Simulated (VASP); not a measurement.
# ZrS2: G0W0 gap of a sheet against vacuum

Wanted: the quasiparticle gap of a sheet of ZrS2, and how far the repeats disturb it.

Main program and level: VASP 6.6.1; PBE; plane waves and PAW (Zr_sv, S), in the first sound run; inputs show where later runs differ.

Report form: the programs' logs are mostly left out.

## 1. Set-up

The cell holds 3 atoms: 1 Zr and 2 S. Its edges and angles: a = 4.083 Å, b = 4.083 Å, c = 11.000 Å, α = 90.0°, β = 90.0°, γ = 120.0°. Vacuum lies along c.

## 2. Relaxation

The atoms are relaxed first inside the given cell, which is kept (ISIF = 2), since band edges depend on the positions.

The input, INCAR:

```
SYSTEM = ZrS2
PREC = Accurate
ENCUT = 400
EDIFF = 1E-06
NELM = 100
ISMEAR = 0
SIGMA = 0.05
LREAL = .FALSE.
ALGO = Normal
GGA = PE
NBANDS = 18
LASPH = .TRUE.
LWAVE = .FALSE.
LCHARG = .FALSE.
KPAR = 4
IBRION = 2
NSW = 60
ISIF = 2
EDIFFG = -0.01
```

The input, POSCAR:

```
ZrS2
1.0
    4.0833875000      0.0000000000      0.0000000000
   -2.0416937500      3.5363173085      0.0000000000
    0.0000000000      0.0000000000     11.0000000000
Zr S
1 2
Direct
    0.0000000000      0.0000000000      0.5000000000
    0.3333333333      0.6666666667      0.6508396022
    0.6666666667      0.3333333333      0.3491603978
```

The input, KPOINTS:

```
Automatic mesh
0
Gamma
6 6 1
0 0 0
```

PAW data sets: Zr_sv and S (PBE family, release 64).

On the command line:

```bash
$ mpirun -np 8 vasp_std
```

The job ended after 19 s (8 MPI ranks of Intel Xeon Platinum 8488C (Sapphire Rapids), shared host; peak memory 1.5 GiB).

The run keeps the 12 symmetry operations of its start, so it cannot find a distortion of lower symmetry.

Step by step:

```tsv
step	energy less that of the first step (eV)	largest force (eV/Å)
1	0.0000	2.6038
2	-0.5695	1.9128
3	-1.1430	0.0833
4	-1.1440	0.0059
```

The atoms that moved most (Å):

```tsv
atom	dx	dy	dz	length
S2	0.000	0.000	-0.418	0.418
S3	0.000	0.000	0.418	0.418
```

The relaxed structure:

```xyz
3
Lattice="4.0834 0.0000 0.0000 -2.0417 3.5363 0.0000 0.0000 0.0000 11.0000" Properties=species:S:1:pos:R:3
Zr    0.0000    0.0000    5.5000
S     0.0000    2.3575    6.7410
S     2.0417    1.1788    4.2590
```

This step gave:

```yaml
free_energy_toten: -20.82 eV
fermi_energy: -1.327 eV
```

At PBE, with these data sets, the largest force is down to 0.0059 eV/Å. The lattice constant was typed and isn't relaxed: the sheet is stretched, by 6.2 N/m.

## 3. Ground state

This step: PBE; plane waves and PAW (Zr_sv_GW, S_GW) (VASP 6.6.1).

The orbitals come from a self-consistent PBE run with a tight EDIFF and a narrow smearing. KPOINTS_OPT adds the bands along a path, which shows whether the mesh holds the band edges.

The input, INCAR:

```
SYSTEM = ZrS2
PREC = Accurate
ENCUT = 370
EDIFF = 1E-08
NELM = 100
ISMEAR = 0
SIGMA = 0.01
LREAL = .FALSE.
ALGO = Normal
GGA = PE
NBANDS = 18
LASPH = .TRUE.
LORBIT = 11
LWAVE = .TRUE.
LCHARG = .FALSE.
KPAR = 8
```

The input, POSCAR:

```
ZrS2
1.0
    4.0833875000      0.0000000000      0.0000000000
   -2.0416937500      3.5363173085      0.0000000000
    0.0000000000      0.0000000000     11.0000000000
Zr S
1 2
Direct
    0.0000000000      0.0000000000      0.5000000000
    0.3333333333      0.6666666667      0.6128192747
    0.6666666667      0.3333333333      0.3871807253
```

The input, KPOINTS:

```
Automatic mesh
0
Gamma
9 9 1
0 0 0
```

The input, KPOINTS_OPT:

```
Line mode
12
Line-mode
Reciprocal
  0.00000000   0.00000000   0.00000000 GAMMA
  0.50000000   0.00000000   0.00000000 M

  0.50000000   0.00000000   0.00000000 M
  0.33333333   0.33333333   0.00000000 K

  0.33333333   0.33333333   0.00000000 K
  0.00000000   0.00000000   0.00000000 GAMMA

  0.00000000   0.00000000   0.00000000 GAMMA
  0.00000000   0.00000000   0.50000000 A

  0.00000000   0.00000000   0.50000000 A
  0.50000000   0.00000000   0.50000000 L

  0.50000000   0.00000000   0.50000000 L
  0.33333333   0.33333333   0.50000000 H

  0.33333333   0.33333333   0.50000000 H
  0.00000000   0.00000000   0.50000000 A

  0.50000000   0.00000000   0.50000000 L
  0.50000000   0.00000000   0.00000000 M

  0.33333333   0.33333333   0.00000000 K
  0.33333333   0.33333333   0.50000000 H
```

The projector-augmented-wave data sets are Zr_sv_GW and S_GW (PBE family, release 64).

On the command line:

```bash
$ mpirun -np 8 vasp_std
```

It took 36 s on 8 MPI ranks; peak memory 2.2 GiB.

Numbers from this step:

* free energy (TOTEN): -22.56 eV
* Fermi energy: -1.484 eV
* least gap on mesh and path: 1.389 eV
* least direct gap on mesh and path: 1.701 eV

The highest empty bands on the path are converged less tightly, to about 0.1 eV. The electronic bands at the labelled points (eV, zero at the valence-band top; v1 is the highest filled band, c1 the lowest empty one):

```tsv
point	v4	v3	v2	v1	c1	c2	c3	c4
Γ	-2.83	-0.35	-0.31	-0.31	1.39	1.39	2.60	5.11
0.45 of the way	-2.64	-1.59	-0.98	-0.05	1.70	2.15	2.76	3.99
M	-2.26	-1.45	-1.39	-0.61	1.70	2.15	2.34	4.77
0.45 of the way	-2.05	-1.80	-1.22	-0.72	1.74	2.36	2.41	4.57
K	-2.85	-1.20	-1.20	-1.12	1.58	2.63	2.63	4.42
0.55 of the way	-2.60	-1.64	-1.27	0.00	1.89	2.19	2.68	4.10
Γ	-2.83	-0.35	-0.31	-0.31	1.39	1.39	2.60	5.11
0.45 of the way	-2.83	-0.35	-0.31	-0.31	1.39	1.39	2.60	5.17
A	-2.83	-0.35	-0.31	-0.31	1.39	1.39	2.60	5.17
0.45 of the way	-2.64	-1.59	-0.98	-0.05	1.70	2.15	2.76	3.98
L	-2.26	-1.45	-1.39	-0.61	1.70	2.15	2.34	4.77
0.45 of the way	-2.05	-1.80	-1.22	-0.72	1.74	2.36	2.41	4.57
H	-2.85	-1.20	-1.20	-1.12	1.58	2.63	2.63	4.42
0.45 of the way	-2.51	-1.65	-1.44	-0.09	1.95	2.36	2.50	4.21
A	-2.83	-0.35	-0.31	-0.31	1.39	1.39	2.60	5.17
jump to L	-2.26	-1.45	-1.39	-0.61	1.70	2.15	2.34	4.77
0.55 of the way	-2.26	-1.45	-1.39	-0.61	1.70	2.15	2.34	4.77
M	-2.26	-1.45	-1.39	-0.61	1.70	2.15	2.34	4.77
jump to K	-2.85	-1.20	-1.20	-1.12	1.58	2.63	2.63	4.42
0.55 of the way	-2.85	-1.20	-1.20	-1.12	1.58	2.63	2.63	4.42
H	-2.85	-1.20	-1.20	-1.12	1.58	2.63	2.63	4.42
```

The cell has a gap of 1.39 eV on mesh and path; the in-plane stress times the cell height is -6.2 N/m (compression positive), so the typed lattice constant isn't this level's equilibrium. Spin-orbit coupling is left out, which can shift or reorder these edges.

(Continued.)

[Lines on the potential files, build, host, timing and source positions are cut from VASP's logs without a mark.]

[Logs are printed without paths, hosts, clocks, repeated set-up lines and the standing remarks that a program may print on its own settings, such as how far it seeks lower states.]

[Hosts, paths, dates, database ids (printed as entryN), source tags and the programs' standing remarks are cut or masked in the printed files.]

[Pressures printed for these runs are not shown converged in the cutoff: they can be off by several GPa and have the wrong sign.]

[In band tables of VASP the shares of atoms and orbitals are scaled to a sum of 1 inside the atoms' spheres.]
